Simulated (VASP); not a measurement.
# IrPt3 (Fm-3m) in VASP: notebook, part 2 of 2

VASP 6.6.1. Earlier steps stand in the parts before.

## 4. Single point, LDA

This run uses another cell than the first one, of 27.11 Å³/atom, 1.834 times its volume.

File INCAR:

```
SYSTEM = IrPt3
PREC = Accurate ; ENCUT = 520
EDIFF = 1E-7 ; ISMEAR = -1
SIGMA = 0.1 ; LREAL = .False.
LASPH = .True. ; NELM = 100
ALGO = Fast ; ISIF = 2
LWAVE = .False. ; LCHARG = .True.
GGA = CA ; LELF = .True.
LVHAR = .True. ; NBANDS = 28
```

File KPOINTS:

```
regular mesh
0
Gamma
  5 5 5
  0 0 0
```

File POSCAR:

```
IrPt3
1.0
    4.7687571859      0.0000000000      0.0000000000
    0.0000000000      4.7687571859      0.0000000000
    0.0000000000      0.0000000000      4.7687571859
Ir Pt
1 3
Direct
    0.0000000000      0.0000000000      0.0000000000
    0.5000000000      0.0000000000      0.0000000000
    0.0000000000      0.0000000000      0.5000000000
    0.0000000000      0.5000000000      0.0000000000
```

Potentials or basis: VASP PAW LDA potentials, release 64 (Ir, Pt).

Started as:

```
cat potpaw_LDA.64/Ir/POTCAR potpaw_LDA.64/Pt/POTCAR > POTCAR
mpirun -np 1 vasp_std > vasp.out
```

OUTCAR:

```text
SYSTEM = IrPt3
   PREC = Accurate
   ENCUT = 520
   EDIFF = 1E-7
   ISMEAR = -1
   LREAL = .False.
   LASPH = .True.
   NELM = 100
   ISIF = 2
   GGA = CA

 ion  position               nearest neighbor table
   1  0.000  0.000  0.000-   2 2.38   3 2.38   4 2.38   3 2.38   4 2.38   2 2.38
   2  0.500  0.000  0.000-   1 2.38   1 2.38   4 3.37   3 3.37   4 3.37   3 3.37   3 3.37   4 3.37
                             3 3.37   4 3.37
   3  0.000  0.000  0.500-   1 2.38   1 2.38   4 3.37   2 3.37   2 3.37   4 3.37   4 3.37   4 3.37
                             2 3.37   2 3.37
   4  0.000  0.500  0.000-   1 2.38   1 2.38   3 3.37   3 3.37   2 3.37   2 3.37   3 3.37   3 3.37
                             2 3.37   2 3.37

  LATTYP: Found a simple cubic cell.
 ALAT       =     4.7687571859

  Lattice vectors:

 A1 = (   4.7687571859,   0.0000000000,   0.0000000000)
 A2 = (   0.0000000000,   4.7687571859,   0.0000000000)
 A3 = (   0.0000000000,   0.0000000000,   4.7687571859)

Analysis of symmetry for initial positions (statically):
=====================================================================
 Subroutine PRICEL returns:
 Original cell was already a primitive cell.

 Routine SETGRP: Setting up the symmetry group for a
 simple cubic supercell.

 Subroutine GETGRP returns: Found 48 space group operations
 (whereof 48 operations were pure point group operations)
 out of a pool of 48 trial point group operations.

The static configuration has the point symmetry O_h .

Analysis of symmetry for dynamics (positions and initial velocities):
=====================================================================
 Subroutine PRICEL returns:
 Original cell was already a primitive cell.

 Routine SETGRP: Setting up the symmetry group for a
 simple cubic supercell.

[... 109 lines left out ...]
   EFERMI_NEDOS =   21; number of points for ismear=-14 and -15
   IALGO  =     68    algorithm
   IMIX   =      4    mixing-type and parameters
     AMIX     =   0.40;   BMIX     =  1.00
     AMIX_MAG =   1.60;   BMIX_MAG =  1.00
  volume/ion in A,a.u.               =      27.11       182.96
  Fermi-wavevector in a.u.,A,eV,Ry     =   1.164192  2.200003 18.440551  1.355342
  Thomas-Fermi vector in A             =   2.300733
   LORBIT       =      0    0 simple, 1 ext, 2 COOP (PROOUT), +10 PAW based schemes
   GGA     = CA    functional components
   LHFCALC =     F    Hartree Fock is set to
   AEXX    =    0.0000 exact exchange contribution
   IVDW    =     0    specifies the selected vdW correction
   LEPSILON=     F    determine dielectric tensor
   LRPA    =     F    only Hartree local field effects (RPA)
 non-spin polarized calculation
 RMM-DIIS sequential band-by-band and
  energy-cutoff  :      520.00
  volume of cell :      108.45
 maximum number of plane-waves:      2945
 NGX is ok and might be reduce to    36
   NGX = 17   NGY = 17   NGZ = 17

 number of electron      39.0000010 magnetization

 Free energy of the ion-electron system (eV)
  ---------------------------------------------------
  ext. energy  EPLUGINS =         0.00000000
  ---------------------------------------------------
  free energy    TOTEN  =       -24.48576397 eV

  energy without entropy =      -24.24881809  energy(sigma->0) =      -24.36729103

 E-fermi :   3.1116     XC(G=0):  -9.8926

 val. band max:        3.0779260947   @ k =   0.4000   0.2000   0.0000
 cond. band min:       3.1129965589   @ k =   0.4000   0.4000   0.0000
 fundamental gap:      0.0350704642
 Fermi energy:         3.1116249130

 k-point     1 :       0.0000    0.0000    0.0000
  band No.  band energies     occupation
      1      -5.0251      2.00000
      2      -4.0544      2.00000
      3      -4.0544      2.00000
      4      -2.9751      2.00000
      5      -2.9751      2.00000
      6      -2.9751      2.00000
[... 299 lines left out ...]
     27       7.0384      0.00000
     28      11.0227      0.00000

------------------------ aborting loop because EDIFF is reached ----------------------------------------

  FORCE on cell =-STRESS in cart. coord.  units (eV):
  Direction    XX          YY          ZZ          XY          YZ          ZX
  --------------------------------------------------------------------------------------
  -------------------------------------------------------------------------------------
  Total        0.2099380      0.2099380      0.2099380      0.0000000     -0.0000000      0.0000000
  in kB        3.1016017      3.1016017      3.1016017      0.0000000     -0.0000000      0.0000000
  external PRESSURE =       3.1016017 kB  Pullay stress =       0.0000000 kB

 VOLUME and BASIS-vectors are now :
 -----------------------------------------------------------------------------
  energy-cutoff  :      520.00
  volume of cell :      108.45
      direct lattice vectors                 reciprocal lattice vectors
     4.768757186  0.000000000  0.000000000     0.209698242  0.000000000  0.000000000
     0.000000000  4.768757186  0.000000000     0.000000000  0.209698242  0.000000000
     0.000000000  0.000000000  4.768757186     0.000000000  0.000000000  0.209698242

 POSITION                                       TOTAL-FORCE (eV/Angst)
 -----------------------------------------------------------------------------------
      0.00000      0.00000      0.00000         0.000000      0.000000      0.000000
      2.38438      0.00000      0.00000         0.000000      0.000000      0.000000
      0.00000      0.00000      2.38438         0.000000      0.000000      0.000000
      0.00000      2.38438      0.00000         0.000000      0.000000      0.000000
 -----------------------------------------------------------------------------------
    total drift:                                0.000000      0.000000     -0.000000

  FREE ENERGIE OF THE ION-ELECTRON SYSTEM (eV)
  ---------------------------------------------------
  free  energy   TOTEN  =       -24.4857639709 eV

  energy  without entropy=      -24.2488180855  energy(sigma->0) =      -24.36729103
```

OSZICAR:

```text
N       E                     dE             d eps       ncg     rms          rms(c)
DAV:   1     0.263691759644E+03    0.26369E+03   -0.17264E+04   560   0.123E+03
DAV:   2    -0.100032343952E+02   -0.27369E+03   -0.25370E+03   588   0.284E+02
DAV:   3    -0.259498716992E+02   -0.15947E+02   -0.14955E+02   664   0.700E+01
DAV:   4    -0.263561184254E+02   -0.40625E+00   -0.40241E+00   636   0.109E+01
DAV:   5    -0.263648552879E+02   -0.87369E-02   -0.87353E-02   656   0.184E+00    0.216E+01
RMM:   6    -0.252074482750E+02    0.11574E+01   -0.49784E+00   581   0.152E+01    0.139E+01
RMM:   7    -0.247545424700E+02    0.45291E+00   -0.20581E+00   564   0.118E+01    0.803E+00
RMM:   8    -0.245120085122E+02    0.24253E+00   -0.50983E-01   603   0.596E+00    0.254E+00
RMM:   9    -0.244877525746E+02    0.24256E-01   -0.84829E-02   585   0.253E+00    0.708E-01
RMM:  10    -0.244870666666E+02    0.68591E-03   -0.34580E-02   618   0.117E+00    0.335E-01
RMM:  11    -0.244856011210E+02    0.14655E-02   -0.66071E-03   614   0.686E-01    0.101E-01
RMM:  12    -0.244857564851E+02   -0.15536E-03   -0.24684E-03   711   0.245E-01    0.653E-02
RMM:  13    -0.244857707548E+02   -0.14270E-04   -0.25093E-04   683   0.899E-02    0.464E-02
RMM:  14    -0.244857645445E+02    0.62103E-05   -0.56999E-05   629   0.444E-02    0.369E-02
RMM:  15    -0.244857635403E+02    0.10042E-05   -0.11179E-05   622   0.263E-02    0.923E-03
RMM:  16    -0.244857638934E+02   -0.35313E-06   -0.35966E-06   648   0.961E-03    0.897E-03
RMM:  17    -0.244857639709E+02   -0.77505E-07   -0.48946E-07   470   0.463E-03
   1 F= -.24485764E+02 E0= -.24367291E+02  d E =-.236946E+00
```

Run time: 13 s. Hardware: 1 thread of Intel Xeon 6975P-C (Granite Rapids), shared host; peak memory 0.18 GiB.

What came out:

- Free energy: -24.4858 eV
- Pressure: 0.3 GPa
- Band gap on the k mesh: none (metal or under the smearing width)

## 5. Relaxation of cell and atoms, LDA

This run uses another cell than the first one, of 27.11 Å³/atom, 1.834 times its volume.

File INCAR:

```
PREC = Accurate
ENCUT = 600
EDIFF = 1E-6
ISMEAR = -1
SIGMA = 0.1
LREAL = F
LASPH = T
NELM = 100
ALGO = Fast
ISIF = 3
LWAVE = F
LCHARG = F
GGA = CA
IBRION = 2
NSW = 50
EDIFFG = -0.03
```

File KPOINTS:

```
Automatic mesh
0
Gamma
  5 5 5
```

POSCAR is that of step 4.

Potentials or basis: VASP PAW LDA potentials, release 64 (Ir, Pt).

Started as:

```
cat potpaw_LDA.64/Ir/POTCAR potpaw_LDA.64/Pt/POTCAR > POTCAR
mpirun -np 1 vasp_std > vasp.out
```

OUTCAR:

```text
PREC = Accurate
   ENCUT = 600
   EDIFF = 1E-6
   ISMEAR = -1
   LREAL = F
   LASPH = T
   NELM = 100
   ISIF = 3
   GGA = CA
   IBRION = 2
   NSW = 50
   EDIFFG = -0.03

 ion  position               nearest neighbor table
   1  0.000  0.000  0.000-   2 2.38   3 2.38   4 2.38   3 2.38   4 2.38   2 2.38
   2  0.500  0.000  0.000-   1 2.38   1 2.38   4 3.37   3 3.37   4 3.37   3 3.37   3 3.37   4 3.37
                             3 3.37   4 3.37
   3  0.000  0.000  0.500-   1 2.38   1 2.38   4 3.37   2 3.37   2 3.37   4 3.37   4 3.37   4 3.37
                             2 3.37   2 3.37
   4  0.000  0.500  0.000-   1 2.38   1 2.38   3 3.37   3 3.37   2 3.37   2 3.37   3 3.37   3 3.37
                             2 3.37   2 3.37

  LATTYP: Found a simple cubic cell.
 ALAT       =     4.7687571859

  Lattice vectors:

[... 177 lines left out ...]
  -------------------------------------------------------------------------------------
  Total        0.2189684      0.2189684      0.2189684     -0.0000000      0.0000000      0.0000000
  in kB        3.2350157      3.2350157      3.2350157     -0.0000000      0.0000000      0.0000000
  external PRESSURE =       3.2350157 kB  Pullay stress =       0.0000000 kB
[... 63 lines left out ...]
--------------------------------------- Ionic step        3  -------------------------------------------

 number of electron      39.0000007 magnetization

 Free energy of the ion-electron system (eV)
  ---------------------------------------------------
  ext. energy  EPLUGINS =         0.00000000
  ---------------------------------------------------
  free energy    TOTEN  =       -24.48597350 eV

  energy without entropy =      -24.24800162  energy(sigma->0) =      -24.36698756

 E-fermi :   3.0786     XC(G=0):  -9.8781

 val. band max:        3.0452873021   @ k =   0.4000   0.2000   0.0000
 cond. band min:       3.0806101105   @ k =   0.4000   0.4000   0.0000
 fundamental gap:      0.0353228084
 Fermi energy:         3.0785630085

 k-point     1 :       0.0000    0.0000    0.0000
  band No.  band energies     occupation
      1      -5.0350      2.00000
      2      -4.0595      2.00000
      3      -4.0595      2.00000
      4      -2.9804      2.00000
      5      -2.9804      2.00000
      6      -2.9804      2.00000
[... 280 lines left out ...]
  FREE ENERGIE OF THE ION-ELECTRON SYSTEM (eV)
  ---------------------------------------------------
  free  energy   TOTEN  =       -24.4859734951 eV

  energy  without entropy=      -24.2480016171  energy(sigma->0) =      -24.36698756

 reached required accuracy - stopping structural energy minimisation
```

OSZICAR:

```text
N       E                     dE             d eps       ncg     rms          rms(c)
DAV:   1     0.300737099784E+03    0.30074E+03   -0.19151E+04   460   0.168E+03
DAV:   2    -0.533256188991E+00   -0.30127E+03   -0.28937E+03   490   0.357E+02
DAV:   3    -0.251977048934E+02   -0.24664E+02   -0.23803E+02   698   0.838E+01
[... 36 lines left out ...]
RMM:   4    -0.244859439220E+02    0.30935E-03   -0.23547E-03   483   0.415E-01    0.146E-01
RMM:   5    -0.244859726469E+02   -0.28725E-04   -0.64600E-04   463   0.206E-01    0.316E-02
RMM:   6    -0.244859692513E+02    0.33957E-05   -0.22557E-04   506   0.888E-02    0.972E-03
RMM:   7    -0.244859725774E+02   -0.33262E-05   -0.41018E-05   518   0.379E-02    0.911E-03
RMM:   8    -0.244859734951E+02   -0.91767E-06   -0.79300E-06   351   0.145E-02
   3 F= -.24485973E+02 E0= -.24366988E+02  d E =-.346003E-03
```

It took 36 s on 1 thread of Intel Xeon 6975P-C (Granite Rapids), shared host; peak memory 0.21 GiB.

What came out:

```
Free energy                            : -24.4860 eV
Relaxed volume                         : 27.19 Å³/atom
Relaxed cell                           : a = 4.774 Å, b = 4.774 Å, c = 4.774 Å, α = 90.00°, β = 90.00°, γ = 90.00°
Space group after relaxing (to 0.05 Å) : Pm-3m (No. 221)
Energy gained by relaxing              : 0.1 meV/atom
Ionic steps                            : 3
Pressure after relaxing                : 0.0 GPa
Band gap on the k mesh                 : none (metal or under the smearing width)
```

The path:
| step | energy change (eV) | largest force (eV/Å) | pressure (GPa) | volume (Å³) |
| --- | --- | --- | --- | --- |
| 1 | 0.0000 | 0.0000 | 0.32 | 108.45 |
| 2 | 0.0006 | 0.0000 | -0.55 | 109.31 |
| 3 | -0.0003 | 0.0000 | 0.04 | 108.77 |

Final structure:
```yaml
crystal:
  lattice:
    - [4.77356, 0.00000, 0.00000]
    - [0.00000, 4.77356, 0.00000]
    - [0.00000, 0.00000, 4.77356]
  atoms:
    - { symbol: Ir, position: [0.00000, 0.00000, 0.00000] }
    - { symbol: Pt, position: [0.50000, 0.00000, 0.00000] }
    - { symbol: Pt, position: [0.00000, 0.00000, 0.50000] }
    - { symbol: Pt, position: [0.00000, 0.50000, 0.00000] }
```

Levels at points of the mesh, in eV from the Fermi level:
```
           k point  band 15  band 16  band 17  band 18  band 19  band 20  band 21  band 22  band 23
(0.00, 0.00, 0.00)    -1.26    -0.57     0.80     0.80     0.82     0.82     0.82     1.86     1.86
```

## 6. The runs side by side

```tsv
task	cell	k mesh	cutoff (eV)	gap on the mesh (eV)	pressure (GPa)	relaxed volume (Å³/atom)
single point	Fm-3m, 14.78 Å³/atom	6 × 6 × 6	520	none	1.1	-
relaxation of cell and atoms	relaxed	6 × 6 × 6	600	none	0.0	14.84
single point	Pm-3m, 27.11 Å³/atom	5 × 5 × 5	520	none	0.3	-
relaxation of cell and atoms	relaxed	5 × 5 × 5	600	none	0.0	27.19
```

Alike in all rows: level LDA; potentials or basis VASP PAW LDA potentials, release 64 (Ir, Pt); no spin polarisation; smearing fermi-dirac 0.1 eV.

Absolute energies hang on the potentials; compare differences alone.

The «fundamental gap» in VASP's log is the distance between the sampled levels on either side of the Fermi energy, which even a metal has on a finite mesh.

Checking the settings:

The output of one of the VASP runs behind these results (IrPt3, LDA, 5×5×5 mesh) holds a warning:

```
Your highest band is occupied at some k-points! Unless you are
performing a calculation for an insulator or semiconductor, without
unoccupied bands, you have included TOO FEW BANDS!! Please increase
the parameter NBANDS in file INCAR to ensure that the highest band
is unoccupied at all k-points. It is always recommended to include
a few unoccupied bands to accelerate the convergence of
molecular-dynamics runs (even for insulators or semiconductors),
since the presence of unoccupied bands improves wavefunction
prediction and helps to suppress 'band-crossings'.
```

With 23 bands the highest one wasn't always empty. A run without an empty band can't tell whether further states should be occupied, and if they should, its results are off.

The run was repeated with this line in the INCAR, all else as before:

```
NBANDS = 33
```

The warning no longer appears.

|  | first run | second run |
| --- | --- | --- |
| energy per atom, σ → 0 (eV) | -6.0917 | -6.0917 |
| relaxed volume per atom (Å³) | 27.19 | 27.20 |
| relaxed length of the first cell vector (Å) | 4.774 | 4.774 |

Here the values hardly move, which could only be known by checking.

Both runs used VASP 6.6.1, the later one in a build with local bug fixes. The second took 52 s on one core of an Intel Xeon 6975P-C, on a shared host.
